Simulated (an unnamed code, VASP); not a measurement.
# Cross-check of PtRh (Rh-Pt-Pt-Rh stack, (111) layers) between VASP and the unnamed code, part 2 of 3

Wanted: the spread between two codes on one cell, functional and k mesh. The cell is taken from a series of runs on this material, whose earlier steps may have relaxed, scaled, displaced or heated it; both programs get it as it stands.

VASP 6.6.1 and the unnamed code.

So far: The starting structure; VASP: zone-centre phonons, LDA.

**2. VASP: zone-centre phonons, LDA (continued)**

Level of this step: LDA; plane waves and PAW (Rh_pv, Pt) (VASP).

Parts of OUTCAR (step 2):

```text
ion  position               nearest neighbor table
   1  0.000  0.000  0.147-   3 2.70   3 2.70   3 2.70
   2  0.000  0.000  0.329-   4 2.70   4 2.70   4 2.70
   3  0.333  0.667  0.206-   1 2.70   1 2.70   1 2.70   4 2.81   4 2.81   4 2.81
   4  0.667  0.333  0.270-   2 2.70   2 2.70   2 2.70   3 2.81   3 2.81   3 2.81

  LATTYP: Found a hexagonal cell.
 ALAT       =     2.6537400014
 C/A-ratio  =    14.0855091562

 Subroutine GETGRP returns: Found 12 space group operations
 (whereof  6 operations were pure point group operations)

The static configuration has the point symmetry C_3v.
 The point group associated with its full space group is D_3d.

 Found     10 irreducible k-points:

   k-points           NKPTS =     10   k-points in BZ     NKDIM =     10   number of bands    NBANDS=     31

   dimension x,y,z NGX =    20 NGY =   20 NGZ =  280
   dimension x,y,z NGXF=    40 NGYF=   40 NGZF=  560

   ENCUT  =  500.0 eV  36.75 Ry    6.06 a.u.   4.84  4.84 68.15*2*pi/ulx,y,z

   NELECT =      50.0000    total number of electrons

 k-points in reciprocal lattice and weights: Automatic mesh
   0.00000000  0.00000000  0.00000000       0.016
   0.12500000 -0.00000000  0.00000000       0.094
   0.25000000 -0.00000000  0.00000000       0.094
   0.37500000 -0.00000000  0.00000000       0.094
   0.50000000 -0.00000000  0.00000000       0.047
   0.12500000  0.12500000  0.00000000       0.094
   0.25000000  0.12500000  0.00000000       0.188
   0.37500000  0.12500000  0.00000000       0.188
   0.25000000  0.25000000  0.00000000       0.094
   0.37500000  0.25000000  0.00000000       0.094

 dipolmoment           0.000000      0.000000     -0.000001 electrons x Angstroem

 average (electrostatic) potential at core
       1 -83.8040       2 -83.8040       3 -75.9127       4 -75.9127

  Total        0.6188282      0.6188282     -0.6214207      0.0000000     -0.0000000      0.0000000
  in kB        4.3491301      4.3491301     -4.3673499      0.0000000     -0.0000000      0.0000000
  external PRESSURE =       1.4436368 kB  Pullay stress =       0.0000000 kB

  energy-cutoff  :      500.00
  volume of cell :      227.97
      direct lattice vectors                 reciprocal lattice vectors
     2.653740001  0.000000000  0.000000000     0.376826667  0.217560978  0.000000000
    -1.326870001  2.298206256  0.000000000     0.000000000  0.435121955  0.000000000
     0.000000000  0.000000000 37.379279088     0.000000000  0.000000000  0.026752790

 POSITION                                       TOTAL-FORCE (eV/Angst)
 -----------------------------------------------------------------------------------
      0.00000      0.00000      5.48946        -0.000000      0.000000      0.063165
      0.00000      0.00000     12.30018         0.000000      0.000000     -0.063165
     -0.00000      1.53214      7.71537        -0.000000     -0.000000      0.068783
      1.32687      0.76607     10.07427         0.000000      0.000000     -0.068783
 -----------------------------------------------------------------------------------
    total drift:                                0.000000      0.000000     -0.000332

 Eigenvectors and eigenvalues of the dynamical matrix
 ----------------------------------------------------

   1 f  =   10.574253 THz    66.439991 2PiTHz  352.719114 cm-1    43.731577 meV
             X         Y         Z           dx          dy          dz
      0.000000  0.000000  5.489463     0.000000    0.000000   -0.695294
      0.000000  0.000000 12.300177    -0.000000    0.000000   -0.695294
     -0.000000  1.532138  7.715365    -0.000000   -0.000000    0.128711
      1.326870  0.766069 10.074275     0.000000   -0.000000    0.128711

   2 f  =    5.972953 THz    37.529173 2PiTHz  199.236282 cm-1    24.702140 meV
             X         Y         Z           dx          dy          dz
      0.000000  0.000000  5.489463     0.000000    0.000000   -0.473582
      0.000000  0.000000 12.300177    -0.000000   -0.000000    0.473582
     -0.000000  1.532138  7.715365    -0.000000   -0.000000    0.525090
      1.326870  0.766069 10.074275     0.000000    0.000000   -0.525090

   3 f  =    2.979630 THz    18.721566 2PiTHz   99.389753 cm-1    12.322753 meV
             X         Y         Z           dx          dy          dz
      0.000000  0.000000  5.489463     0.000004   -0.401491    0.000000
      0.000000  0.000000 12.300177    -0.000004    0.401491   -0.000000
     -0.000000  1.532138  7.715365    -0.000006    0.582070    0.000000
      1.326870  0.766069 10.074275     0.000006   -0.582070   -0.000000

   4 f  =    2.979630 THz    18.721566 2PiTHz   99.389753 cm-1    12.322753 meV
             X         Y         Z           dx          dy          dz
      0.000000  0.000000  5.489463    -0.401491   -0.000004   -0.000000
      0.000000  0.000000 12.300177     0.401491    0.000004    0.000000
     -0.000000  1.532138  7.715365     0.582070    0.000006   -0.000000
      1.326870  0.766069 10.074275    -0.582070   -0.000006    0.000000

   5 f  =    2.732285 THz    17.167452 2PiTHz   91.139211 cm-1    11.299817 meV
             X         Y         Z           dx          dy          dz
      0.000000  0.000000  5.489463     0.000000   -0.000000   -0.525090
      0.000000  0.000000 12.300177    -0.000000    0.000000    0.525090
     -0.000000  1.532138  7.715365    -0.000000    0.000000   -0.473582
      1.326870  0.766069 10.074275     0.000000   -0.000000    0.473582

   6 f  =    2.368162 THz    14.879600 2PiTHz   78.993377 cm-1     9.793926 meV
             X         Y         Z           dx          dy          dz
      0.000000  0.000000  5.489463    -0.000002   -0.574511    0.000000
      0.000000  0.000000 12.300177    -0.000002   -0.574511   -0.000000
     -0.000000  1.532138  7.715365     0.000001    0.412234    0.000000
      1.326870  0.766069 10.074275     0.000001    0.412234   -0.000000

   7 f  =    2.368162 THz    14.879600 2PiTHz   78.993377 cm-1     9.793926 meV
             X         Y         Z           dx          dy          dz
      0.000000  0.000000  5.489463    -0.574511    0.000002   -0.000000
      0.000000  0.000000 12.300177    -0.574511    0.000002    0.000000
     -0.000000  1.532138  7.715365     0.412234   -0.000001   -0.000000
      1.326870  0.766069 10.074275     0.412234   -0.000001    0.000000

   8 f  =    1.073381 THz     6.744249 2PiTHz   35.804123 cm-1     4.439143 meV
             X         Y         Z           dx          dy          dz
      0.000000  0.000000  5.489463     0.000005    0.582070   -0.000000
      0.000000  0.000000 12.300177    -0.000005   -0.582070    0.000000
     -0.000000  1.532138  7.715365     0.000004    0.401491   -0.000000
      1.326870  0.766069 10.074275    -0.000004   -0.401491   -0.000000

   9 f  =    1.073381 THz     6.744249 2PiTHz   35.804123 cm-1     4.439143 meV
             X         Y         Z           dx          dy          dz
      0.000000  0.000000  5.489463    -0.582070    0.000005   -0.000000
      0.000000  0.000000 12.300177     0.582070   -0.000005    0.000000
     -0.000000  1.532138  7.715365    -0.401491    0.000004   -0.000000
      1.326870  0.766069 10.074275     0.401491   -0.000004    0.000000

  10 f/i=    0.013635 THz     0.085669 2PiTHz    0.454803 cm-1     0.056388 meV
             X         Y         Z           dx          dy          dz
      0.000000  0.000000  5.489463     0.410369   -0.039164   -0.000000
      0.000000  0.000000 12.300177     0.410369   -0.039164    0.000000
     -0.000000  1.532138  7.715365     0.571913   -0.054581   -0.000000
      1.326870  0.766069 10.074275     0.571913   -0.054581    0.000000

  11 f/i=    0.013635 THz     0.085669 2PiTHz    0.454803 cm-1     0.056388 meV
             X         Y         Z           dx          dy          dz
      0.000000  0.000000  5.489463    -0.039164   -0.410369   -0.000000
      0.000000  0.000000 12.300177    -0.039164   -0.410369    0.000000
     -0.000000  1.532138  7.715365    -0.054581   -0.571913   -0.000000
      1.326870  0.766069 10.074275    -0.054581   -0.571913   -0.000000

  12 f/i=    5.044347 THz    31.694566 2PiTHz  168.261301 cm-1    20.861733 meV
             X         Y         Z           dx          dy          dz
      0.000000  0.000000  5.489463     0.000000    0.000000    0.128711
      0.000000  0.000000 12.300177    -0.000000   -0.000000    0.128711
     -0.000000  1.532138  7.715365    -0.000000   -0.000000    0.695294
      1.326870  0.766069 10.074275    -0.000000   -0.000000    0.695294

 ELASTIC MODULI CONTR FROM IONIC RELAXATION (kBar)
 Direction    XX          YY          ZZ          XY          YZ          ZX
 --------------------------------------------------------------------------------
 XX         -39.5185     21.2926    -35.6152      0.0000     42.7111     -0.0000
 YY          21.2926    -39.5185    -35.6152     -0.0000    -42.7111      0.0000
 ZZ         -35.6152    -35.6152   -295.5631      0.0000      0.0000      0.0000
 XY           0.0000     -0.0000      0.0000    -30.4056     -0.0000      0.2086
 YZ          42.7111    -42.7111      0.0000     -0.0000    -64.5055      0.0000
 ZX          -0.0000      0.0000      0.0000      0.2086      0.0000     -0.7773
 --------------------------------------------------------------------------------

 vacuum level on the upper side and lower side of the slab         4.383         4.383
```

Energies printed during the response cycles are not total energies of the cell.

**Rerun: the dipole correction in a response run**

The input of VASP's phonon run of PtRh at LDA combines linear response (IBRION = 8) with the dipole correction (LDIPOL). VASP doesn't warn of that, but in this version the combination can spoil the modes that move atoms along the normal. The modes show it: a free slab can be moved in any direction at no cost, so three of them must be zero, yet only two lie within 10 cm⁻¹ of zero.

The rerun leaves the dipole correction out. Changes to INCAR:

```diff
-LDIPOL = .TRUE.
-IDIPOL = 3
-DIPOL = 0.5 0.5 0.238
-LVHAR = .TRUE.
-KPAR = 2
+KPAR = 4
```

KPAR shares the k points among the ranks. The runs of the test:

| run | LDIPOL |
| --- | --- |
| first run | on |
| rerun | off |
| finite displacements | on |

The modes in cm⁻¹, with imaginary ones negative and each column sorted, so that a row need not be the same vibration throughout:

| no. | first run | rerun | finite displacements |
| --- | --- | --- | --- |
| 1 | -168.3 | -0.4 | -0.2 |
| 2 | -0.5 | -0.4 | -0.2 |
| 3 | -0.5 | -0.1 | 0.0 |
| 4 | 35.8 | 35.8 | 34.3 |
| 5 | 35.8 | 35.8 | 34.3 |
| 6 | 79.0 | 79.0 | 78.7 |
| 7 | 79.0 | 79.0 | 78.7 |
| 8 | 91.1 | 91.6 | 91.7 |
| 9 | 99.4 | 99.4 | 99.0 |
| 10 | 99.4 | 99.4 | 99.0 |
| 11 | 199.2 | 180.3 | 180.4 |
| 12 | 352.7 | 199.3 | 199.4 |

Finite displacements (IBRION = 6) are an independent check, and do work with the dipole correction. Row by row, the rerun and that check differ by at most 1.5 cm⁻¹. The first run was on 2 MPI ranks of Intel Xeon Platinum 8375C at 2.90GHz (Ice Lake), shared host. The new runs used another build of VASP 6.6.1, on 4 MPI ranks of AMD EPYC (Zen 3) in a virtual machine, shared host.

Row by row, the first run and the rerun differ most at no. 1 (-168.3 against -0.4 cm⁻¹), no. 11 (199.2 against 180.3 cm⁻¹) and no. 12 (352.7 against 199.3 cm⁻¹). These values supersede the first ones. Other numbers and conclusions that rest on the first run may be off too.

[end of part 2 of 3]

[Lines on the potential files, build, host, timing and source positions are cut from VASP's logs without a mark.]

[Logs are printed without paths, hosts, clocks, repeated set-up lines and the standing remarks that a program may print on its own settings, such as how far it seeks lower states.]

[Hosts, paths, dates, database ids (printed as entryN), source tags and the programs' standing remarks are cut or masked in the printed files.]

[VASP runs that did not converge can be left out without a line of their own.]
